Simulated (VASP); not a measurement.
# CoRe4 in VASP: notebook

CoRe4 is run at these levels: PBE; tasks: single point, relaxation of the atoms.

Everything below comes from runs of VASP 6.6.1. Logs are shortened: lines on timing, memory, paths and dates and some standing lists are left out, and cuts for length are marked.

### 1 The cell of the first run

The cell holds a slab with vacuum, 5 atoms: a = 2.760 Å, b = 2.760 Å, c = 25.686 Å, α = 90.00°, β = 90.00°, γ = 60.00°.

### 2 Single point, PBE

The input, INCAR:

```
SYSTEM = CoRe4
  PREC = Accurate
  ENCUT = 520
  EDIFF = 1E-6
  ISMEAR = -1
  SIGMA = 0.1
  LREAL = .False.
  LASPH = .True.
  NELM = 100
  ALGO = Normal
  ISIF = 2
  LWAVE = .False.
  LCHARG = .False.
  LDIPOL = .True.
  IDIPOL = 3
  DIPOL = 0.5 0.5 0.498
  GGA = PE
  NBANDS = 26
```

The input, KPOINTS:

```
Automatic mesh
0
Gamma
  12 12 1
  0 0 0
```

The input, POSCAR:

```
CoRe4
1.0
    2.7600000000      0.0000000000      0.0000000000
    1.3800000000      2.3902301144      0.0000000000
    0.0000000000      0.0000000000     25.6861000000
Re Co
4 1
Direct
    0.6666666667      0.6666666667      0.3231319663
    0.0000000000      0.0000000000      0.4098987390
    0.6666666667      0.6666666667      0.4975883167
    0.0000000000      0.0000000000      0.5866413336
    0.0000000000      0.0000000000      0.6727650172
```

Potentials or basis: VASP PAW PBE potentials, release 64 (Re, Co).

Launch:

```sh
> cat potpaw_PBE.64/Re/POTCAR potpaw_PBE.64/Co/POTCAR > POTCAR
> mpirun -np 1 vasp_std > vasp.out
```

OUTCAR:

```text
SYSTEM = CoRe4
   PREC = Accurate
   ENCUT = 520
   EDIFF = 1E-6
   ISMEAR = -1
   LREAL = .False.
   LASPH = .True.
   NELM = 100
   ISIF = 2
   GGA = PE

 ion  position               nearest neighbor table
   1  0.667  0.667  0.323-   2 2.74   2 2.74   2 2.74
   2  0.000  0.000  0.410-   1 2.74   1 2.74   1 2.74   3 2.76   3 2.76   3 2.76
   3  0.667  0.667  0.498-   2 2.76   2 2.76   2 2.76   4 2.79   4 2.79   4 2.79
   4  0.000  0.000  0.587-   5 2.21   3 2.79   3 2.79   3 2.79
   5  0.000  0.000  0.673-   4 2.21

  LATTYP: Found a hexagonal cell.
 ALAT       =     2.7600000000
 C/A-ratio  =     9.3065579711

  Lattice vectors:

 A1 = (  -1.3800000000,  -2.3902301144,   0.0000000000)
 A2 = (   2.7600000000,   0.0000000000,   0.0000000000)
 A3 = (   0.0000000000,   0.0000000000,  25.6861000000)

Analysis of symmetry for initial positions (statically):
=====================================================================
 Subroutine PRICEL returns:
 Original cell was already a primitive cell.

 Routine SETGRP: Setting up the symmetry group for a
 hexagonal supercell.

 Subroutine GETGRP returns: Found  6 space group operations
 (whereof  6 operations were pure point group operations)
 out of a pool of 24 trial point group operations.

The static configuration has the point symmetry C_3v.

Analysis of symmetry for dynamics (positions and initial velocities):
=====================================================================
 Subroutine PRICEL returns:
 Original cell was already a primitive cell.

 Routine SETGRP: Setting up the symmetry group for a
 hexagonal supercell.

 Subroutine GETGRP returns: Found  6 space group operations
 (whereof  6 operations were pure point group operations)
 out of a pool of 24 trial point group operations.

The dynamic configuration has the point symmetry C_3v.

 Subroutine INISYM returns: Found  6 space group operations
 (whereof  6 operations are pure point group operations),
 and found     1 'primitive' translations

----------------------------------------------------------------------------------------

                                     Primitive cell

  volume of cell :     169.4521

  direct lattice vectors                    reciprocal lattice vectors
     2.760000000  0.000000000  0.000000000     0.362318841 -0.209184880  0.000000000
     1.380000000  2.390230114  0.000000000     0.000000000  0.418369760  0.000000000
     0.000000000  0.000000000 25.686100000     0.000000000  0.000000000  0.038931562
[... 92 lines left out ...]
   POTIM  = 0.5000    time-step for ionic-motion
   TEBEG  =    0.0;   TEEND  =   0.0 temperature during run
   PSTRESS=    0.0 pullay stress
   NELECT =      37.0000    total number of electrons
   NUPDOWN=      -1.0000    fix difference up-down
   EMIN   =  10.00;   EMAX   =-10.00  energy-range for DOS
   EFERMI =   0.00;   METHOD = LEGACY
   ISMEAR =    -1;   SIGMA  =   0.10  broadening in eV -4-tet -1-fermi 0-gaus
   EFERMI_NEDOS =   21; number of points for ismear=-14 and -15
   IALGO  =     38    algorithm
   IMIX   =      4    mixing-type and parameters
     AMIX     =   0.40;   BMIX     =  1.00
     AMIX_MAG =   1.60;   BMIX_MAG =  1.00
  volume/ion in A,a.u.               =      33.89       228.70
  Fermi-wavevector in a.u.,A,eV,Ry     =   0.985810  1.862910 13.222424  0.971821
  Thomas-Fermi vector in A             =   2.117144
   LORBIT       =      0    0 simple, 1 ext, 2 COOP (PROOUT), +10 PAW based schemes
   GGA     = PE    functional components
   LHFCALC =     F    Hartree Fock is set to
   AEXX    =    0.0000 exact exchange contribution
   IVDW    =     0    specifies the selected vdW correction
   LEPSILON=     F    determine dielectric tensor
   LRPA    =     F    only Hartree local field effects (RPA)
 non-spin polarized calculation
  energy-cutoff  :      520.00
  volume of cell :      169.45
 maximum number of plane-waves:      4599
 NGX is ok and might be reduce to    24
   NGX = 11   NGY = 11   NGZ = 95

 dipolmoment           0.000000      0.000000      0.030416 electrons x Angstroem

 number of electron      37.0000000 magnetization

 dipolmoment           0.000000      0.000000     -0.022639 electrons x Angstroem

 Free energy of the ion-electron system (eV)
  ---------------------------------------------------
  ext. energy  EPLUGINS =         0.00000000
  ---------------------------------------------------
  free energy    TOTEN  =       -53.72964700 eV

  energy without entropy =      -53.51249281  energy(sigma->0) =      -53.62106990

 E-fermi :   0.7077     XC(G=0):  -6.5667

 val. band max:        0.6959933082   @ k =   0.3333   0.0833   0.0000
 cond. band min:       0.7086946307   @ k =   0.1667   0.0000   0.0000
 fundamental gap:      0.0127013225
 Fermi energy:         0.7076798669

 k-point     1 :       0.0000    0.0000    0.0000
  band No.  band energies     occupation
      1      -8.6913      2.00000
      2      -7.5245      2.00000
      3      -6.2877      2.00000
      4      -5.8639      2.00000
      5      -4.0850      2.00000
      6      -2.3920      2.00000
[... 540 lines left out ...]
     25       3.9115      0.00000
     26       6.5447      0.00000

------------------------ aborting loop because EDIFF is reached ----------------------------------------

 vacuum level on the upper side and lower side of the slab       (xc-potential included)        -0.581         0.012

  FORCE on cell =-STRESS in cart. coord.  units (eV):
  Direction    XX          YY          ZZ          XY          YZ          ZX
  --------------------------------------------------------------------------------------
  -------------------------------------------------------------------------------------
  Total       -5.1021388     -5.1021388     -2.3160495     -0.0000000      0.0000000     -0.0000000
  in kB      -48.2409540    -48.2409540    -21.8983532     -0.0000000      0.0000000     -0.0000000
  external PRESSURE =     -39.4600871 kB  Pullay stress =       0.0000000 kB

 VOLUME and BASIS-vectors are now :
 -----------------------------------------------------------------------------
  energy-cutoff  :      520.00
  volume of cell :      169.45
      direct lattice vectors                 reciprocal lattice vectors
     2.760000000  0.000000000  0.000000000     0.362318841 -0.209184880  0.000000000
     1.380000000  2.390230114  0.000000000     0.000000000  0.418369760  0.000000000
     0.000000000  0.000000000 25.686100000     0.000000000  0.000000000  0.038931562

 POSITION                                       TOTAL-FORCE (eV/Angst)
 -----------------------------------------------------------------------------------
      2.76000      1.59349      8.30000         0.000000      0.000000      0.878807
      0.00000      0.00000     10.52870        -0.000000     -0.000000     -0.862092
      2.76000      1.59349     12.78110         0.000000      0.000000      0.004418
      0.00000      0.00000     15.06853         0.000000     -0.000000      0.085275
      0.00000      0.00000     17.28071         0.000000     -0.000000     -0.106409
 -----------------------------------------------------------------------------------
    total drift:                                0.000000      0.000000      0.001690

  FREE ENERGIE OF THE ION-ELECTRON SYSTEM (eV)
  ---------------------------------------------------
  free  energy   TOTEN  =       -53.7296470022 eV

  energy  without entropy=      -53.5124928071  energy(sigma->0) =      -53.62106990

 vacuum level on the upper side and lower side of the slab         4.876         5.483
```

OSZICAR:

```text
N       E                     dE             d eps       ncg     rms          rms(c)
DAV:   1     0.277920632328E+03    0.27792E+03   -0.14423E+04  1736   0.138E+03
DAV:   2    -0.828308129665E+01   -0.28620E+03   -0.26826E+03  1868   0.772E+02
DAV:   3    -0.498402886844E+02   -0.41557E+02   -0.38053E+02  1856   0.319E+02
DAV:   4    -0.568518962089E+02   -0.70116E+01   -0.65167E+01  1934   0.938E+01
[... 33 lines left out ...]
DAV:  38    -0.537296412209E+02   -0.47199E-05   -0.21195E-06  1002   0.258E-02    0.164E-02
DAV:  39    -0.537296428484E+02   -0.16276E-05   -0.64345E-07   884   0.232E-02    0.174E-02
DAV:  40    -0.537296449332E+02   -0.20847E-05   -0.74193E-07   866   0.131E-02    0.104E-02
DAV:  41    -0.537296460534E+02   -0.11202E-05   -0.84659E-07   792   0.248E-02    0.674E-03
DAV:  42    -0.537296470022E+02   -0.94888E-06   -0.25109E-07   816   0.111E-02
   1 F= -.53729647E+02 E0= -.53621070E+02  d E =-.217154E+00
```

stdout:

```text
POSCAR found type information on POSCAR ReCo
 POSCAR found :  2 types and       5 ions
 scaLAPACK will be used
 LDA part: xc-table for (Slater+PW92), standard interpolation
 POSCAR, INCAR and KPOINTS ok, starting setup
 FFT: planning ... GRIDC
 FFT: planning ... GRID_SOFT
 FFT: planning ... GRID
 WAVECAR not read
 entering main loop
```

It took 6.9 min on 1 thread of Intel Xeon Platinum 8259CL at 2.50GHz (Skylake/Cascade Lake), shared host; peak memory 0.36 GiB.

Results:

```yaml
Free_energy: -53.7296 eV
Largest_force: 0.879 eV/Å
Band_gap_on_the_k_mesh: zero (an odd number of electrons rules out a gap without spin polarisation)
```

Forces in eV/Å, atoms in the order of the input:
```
Re   0.000  0.000  0.879
Re   0.000  0.000 -0.862
Re   0.000  0.000  0.004
Re   0.000  0.000  0.085
Co   0.000  0.000 -0.106
```

Levels at points of the mesh, in eV from the Fermi level:
| k point | band 15 | band 16 | band 17 | band 18 | band 19 | band 20 | band 21 | band 22 | band 23 | band 24 |
| --- | --- | --- | --- | --- | --- | --- | --- | --- | --- | --- |
| (0.00, 0.00, 0.00) | -0.99 | -0.99 | -0.95 | -0.87 | -0.87 | -0.69 | -0.69 | 0.06 | 0.57 | 0.81 |
| (0.50, 0.00, 0.00) | -0.08 | 0.08 | 0.24 | 0.40 | 1.56 | 1.64 | 2.39 | 3.33 | 3.44 | 3.98 |

Caveat: spin-orbit coupling is left out, which moves the levels of the heavy elements; the run has no spin polarisation.

### 3 Relaxation of the atoms, PBE

The input, INCAR:

```
  ALGO = Normal
  DIPOL = 0.5 0.5 0.501
  EDIFF = 1E-7
  EDIFFG = -0.01
  ENCUT = 520
  GGA = PE
  IBRION = 2
  IDIPOL = 3
  ISIF = 2
  ISMEAR = -1
  LASPH = T
  LCHARG = F
  LDIPOL = T
  LREAL = F
  LWAVE = F
  NELM = 80
  NSW = 80
  PREC = Accurate
  SIGMA = 0.1
```

The input, KPOINTS:

```
k-points
0
Gamma
  12 12 1
```

The input, POSCAR:

```
CoRe4
1.0
    2.7600000000      0.0000000000      0.0000000000
    1.3800000000      2.3902301144      0.0000000000
    0.0000000000      0.0000000000     25.6861000000
Re Co
4 1
Selective dynamics
Direct
    0.6666666667      0.6666666667      0.3231319663  F F F
    0.0000000000      0.0000000000      0.4098987390  F F F
    0.6666666667      0.6666666667      0.4966655117  T T T
    0.0000000000      0.0000000000      0.5834322844  T T T
    0.0000000000      0.0000000000      0.6912727117  T T T
```

Potentials or basis: VASP PAW PBE potentials, release 64 (Re, Co).

Launch:

```sh
> cat potpaw_PBE.64/Re/POTCAR potpaw_PBE.64/Co/POTCAR > POTCAR
> mpirun -np 1 vasp_std > vasp.out
```

OUTCAR:

```text
EDIFF = 1E-7
   EDIFFG = -0.01
   ENCUT = 520
   GGA = PE
   IBRION = 2
   ISIF = 2
   ISMEAR = -1
   LASPH = T
   LREAL = F
   NELM = 80
   NSW = 80
   PREC = Accurate

 ion  position               nearest neighbor table
   1  0.667  0.667  0.323-   2 2.74   2 2.74   2 2.74
   2  0.000  0.000  0.410-   1 2.74   3 2.74   1 2.74   3 2.74   1 2.74   3 2.74
   3  0.667  0.667  0.497-   4 2.74   2 2.74   4 2.74   2 2.74   4 2.74   2 2.74
   4  0.000  0.000  0.583-   3 2.74   3 2.74   3 2.74   5 2.77
   5  0.000  0.000  0.691-   4 2.77

  LATTYP: Found a hexagonal cell.
 ALAT       =     2.7600000000
 C/A-ratio  =     9.3065579711

  Lattice vectors:

 A1 = (  -1.3800000000,  -2.3902301144,   0.0000000000)
 A2 = (   2.7600000000,   0.0000000000,   0.0000000000)
 A3 = (   0.0000000000,   0.0000000000,  25.6861000000)

Analysis of symmetry for initial positions (statically):
=====================================================================
 Subroutine PRICEL returns:
 Original cell was already a primitive cell.

 Routine SETGRP: Setting up the symmetry group for a
 hexagonal supercell.

 Subroutine GETGRP returns: Found  6 space group operations
 (whereof  6 operations were pure point group operations)
 out of a pool of 24 trial point group operations.

The static configuration has the point symmetry C_3v.

Analysis of symmetry for dynamics (positions and initial velocities):
=====================================================================
 Subroutine PRICEL returns:
 Original cell was already a primitive cell.

 Routine SETGRP: Setting up the symmetry group for a
 hexagonal supercell.

 Subroutine GETGRP returns: Found  6 space group operations
 (whereof  6 operations were pure point group operations)
 out of a pool of 24 trial point group operations.

[... 160 lines left out ...]
  ---------------------------------------------------
  free energy    TOTEN  =       -53.03928092 eV

  energy without entropy =      -52.77262199  energy(sigma->0) =      -52.90595145

------------------------ aborting loop EDIFF was not reached (unconverged)  ----------------------------

  FORCE on cell =-STRESS in cart. coord.  units (eV):
  Direction    XX          YY          ZZ          XY          YZ          ZX
  --------------------------------------------------------------------------------------
  -------------------------------------------------------------------------------------
  Total       -6.0393401     -6.0393401     -6.5502910      0.0000000      0.0000000      0.0000000
  in kB      -57.1022345    -57.1022345    -61.9332986      0.0000000      0.0000000      0.0000000
  external PRESSURE =     -58.7125892 kB  Pullay stress =       0.0000000 kB
[... 98 lines left out ...]
  FREE ENERGIE OF THE ION-ELECTRON SYSTEM (eV)
  ---------------------------------------------------
  free  energy   TOTEN  =       -53.6070516798 eV

  energy  without entropy=      -53.3758742334  energy(sigma->0) =      -53.49146296

 dipolmoment           0.000000      0.000000      0.009587 electrons x Angstroem

[... ionic steps 4 to 13 ...]

--------------------------------------- Ionic step       14  -------------------------------------------

 number of electron      36.9999997 magnetization

------------------------ aborting loop because EDIFF is reached ----------------------------------------
[... 73 lines left out ...]
--------------------------------------- Ionic step       16  -------------------------------------------

 number of electron      36.9999997 magnetization

 dipolmoment           0.000000      0.000000     -0.023074 electrons x Angstroem

 Free energy of the ion-electron system (eV)
  ---------------------------------------------------
  ext. energy  EPLUGINS =         0.00000000
  ---------------------------------------------------
  free energy    TOTEN  =       -53.72987975 eV

  energy without entropy =      -53.51551966  energy(sigma->0) =      -53.62269971

 E-fermi :   0.7173     XC(G=0):  -6.5292

 val. band max:        0.7032469644   @ k =   0.3333   0.0833   0.0000
 cond. band min:       0.7174274819   @ k =   0.1667   0.0000   0.0000
 fundamental gap:      0.0141805174
 Fermi energy:         0.7173035416

 k-point     1 :       0.0000    0.0000    0.0000
  band No.  band energies     occupation
      1      -8.6888      2.00000
      2      -7.5226      2.00000
      3      -6.2860      2.00000
      4      -5.8585      2.00000
      5      -4.0791      2.00000
      6      -2.4127      2.00000
[... 464 lines left out ...]
     21       2.8649      0.00000
     22       2.8805      0.00000

------------------------ aborting loop because EDIFF is reached ----------------------------------------

 vacuum level on the upper side and lower side of the slab       (xc-potential included)        -0.316         0.303

  FORCE on cell =-STRESS in cart. coord.  units (eV):
  Direction    XX          YY          ZZ          XY          YZ          ZX
  --------------------------------------------------------------------------------------
  -------------------------------------------------------------------------------------
  Total       -5.0448162     -5.0448162     -1.9465268      0.0000000      0.0000000     -0.0000000
  in kB      -47.6989658    -47.6989658    -18.4044996      0.0000000      0.0000000     -0.0000000
  external PRESSURE =     -37.9341437 kB  Pullay stress =       0.0000000 kB
[... 20 lines left out ...]
  FREE ENERGIE OF THE ION-ELECTRON SYSTEM (eV)
  ---------------------------------------------------
  free  energy   TOTEN  =       -53.7298797500 eV

  energy  without entropy=      -53.5155196643  energy(sigma->0) =      -53.62269971

 reached required accuracy - stopping structural energy minimisation

 vacuum level on the upper side and lower side of the slab         5.126         5.759
```

OSZICAR:

```text
N       E                     dE             d eps       ncg     rms          rms(c)
DAV:   1     0.324432434539E+03    0.32443E+03   -0.14210E+04  1460   0.164E+03
DAV:   2     0.144336245769E+02   -0.31000E+03   -0.29610E+03  1544   0.105E+03
[... 476 lines left out ...]
DAV:   6    -0.537298988260E+02   -0.40399E-05   -0.30752E-05  1640   0.100E-01    0.492E-02
DAV:   7    -0.537298911780E+02    0.76480E-05   -0.65293E-05  1664   0.134E-01    0.371E-02
DAV:   8    -0.537298802881E+02    0.10890E-04   -0.46518E-05  1664   0.123E-01    0.191E-02
DAV:   9    -0.537298792385E+02    0.10497E-05   -0.21466E-05  1672   0.598E-02    0.358E-03
DAV:  10    -0.537298795364E+02   -0.29797E-06   -0.34471E-06  1112   0.163E-02    0.529E-03
DAV:  11    -0.537298796564E+02   -0.11993E-06   -0.13554E-06   856   0.148E-02    0.390E-03
DAV:  12    -0.537298797500E+02   -0.93660E-07   -0.79569E-07   848   0.835E-03
  16 F= -.53729880E+02 E0= -.53622700E+02  d E =-.504172E-04
```

CONTCAR:

```text
CoRe4
   1.00000000000000
     2.7599999999999998    0.0000000000000000    0.0000000000000000
     1.3799999999999999    2.3902301144000000    0.0000000000000000
     0.0000000000000000    0.0000000000000000   25.6860999999999997
  Re              Co
     4     1
Selective dynamics
Direct
     0.6666666667000030    0.6666666667000030    0.3231319662999965   F   F   F
     0.0000000000000000    0.0000000000000000    0.4098987389999991   F   F   F
     0.6666666667000030    0.6666666667000030    0.4974612857576418   T   T   T
     0.0000000000000000    0.0000000000000000    0.5865171268642048   T   T   T
     0.0000000000000000    0.0000000000000000    0.6722136118793530   T   T   T

  0.00000000E+00  0.00000000E+00  0.00000000E+00
  0.00000000E+00  0.00000000E+00  0.00000000E+00
  0.00000000E+00  0.00000000E+00  0.00000000E+00
  0.00000000E+00  0.00000000E+00  0.00000000E+00
  0.00000000E+00  0.00000000E+00  0.00000000E+00
```

Wall time 78 min (1 thread of Intel Xeon Platinum 8259CL at 2.50GHz (Skylake/Cascade Lake), shared host); peak memory 0.39 GiB.

Results:

- Free energy: -53.7299 eV
- Energy gained by relaxing: 138.1 meV/atom
- Ionic steps: 16

The path:
| step | energy change (eV) | largest force on free atoms (eV/Å) | pressure (GPa) |
| --- | --- | --- | --- |
| 1 | 0.0000 | 1.4683 | -5.87 |
| 2 | -0.1871 | 1.5065 | -6.27 |
| 3 | -0.5678 | 0.8460 | -5.96 |
| 4 | -0.5627 | 1.1417 | -5.42 |
| 5 | -0.5733 | 0.9625 | -5.79 |
| 6 | -0.5985 | 0.9636 | -5.24 |
| 7 | -0.6094 | 0.7113 | -5.56 |
| 8 | -0.6485 | 0.3168 | -5.59 |
| 9 | -0.6566 | 0.3189 | -5.52 |
| 10 | -0.6689 | 0.2701 | -5.18 |
| 11 | -0.6890 | 0.1186 | -4.12 |
| 12 | -0.6898 | 0.1114 | -3.82 |
| 13 | -0.6896 | 0.1411 | -3.73 |
| 14 | -0.6905 | 0.0264 | -3.79 |
| 15 | -0.6905 | 0.0367 | -3.81 |
| 16 | -0.6906 | 0.0053 | -3.79 |

Final structure:
```
CELL_PARAMETERS angstrom
2.76000 0.00000 0.00000
1.38000 2.39023 0.00000
0.00000 0.00000 25.68610
ATOMIC_POSITIONS crystal
Re 0.66667 0.66667 0.32313
Re 0.00000 0.00000 0.40990
Re 0.66667 0.66667 0.49746
Re 0.00000 0.00000 0.58652
Co 0.00000 0.00000 0.67221
```

Caveat: the highest band isn't always empty, so the run may have too few bands; spin-orbit coupling is left out, which moves the levels of the heavy elements; the run has no spin polarisation.

The «fundamental gap» in VASP's log is the distance between the sampled levels on either side of the Fermi energy, which even a metal has on a finite mesh.

Refining the calculation:

There is a warning in the output of one of the VASP runs behind these results (CoRe4, PBE, 12×12×1 mesh):

```
Your highest band is occupied at some k-points! Unless you are
performing a calculation for an insulator or semiconductor, without
unoccupied bands, you have included TOO FEW BANDS!! Please increase
the parameter NBANDS in file INCAR to ensure that the highest band
is unoccupied at all k-points. It is always recommended to include
a few unoccupied bands to accelerate the convergence of
molecular-dynamics runs (even for insulators or semiconductors),
since the presence of unoccupied bands improves wavefunction
prediction and helps to suppress 'band-crossings'.
```

With 22 bands the highest one wasn't always empty. A run without an empty band can't tell whether further states should be occupied, and if they should, its results are off.

So the calculation was run again with this line in the INCAR, and nothing else changed:

```
NBANDS = 31
```

The warning no longer appears.

|  | first run | second run |
| --- | --- | --- |
| energy per atom, σ → 0 (eV) | -10.7245 | -10.7244 |
| pressure (GPa) | -3.79 | -3.81 |

Here the values hardly move, which could only be known by checking.

Both runs used VASP 6.6.1, the later one in a build with local bug fixes. The second took 64 min on one core of an Intel Xeon Platinum 8375C, on a shared host.
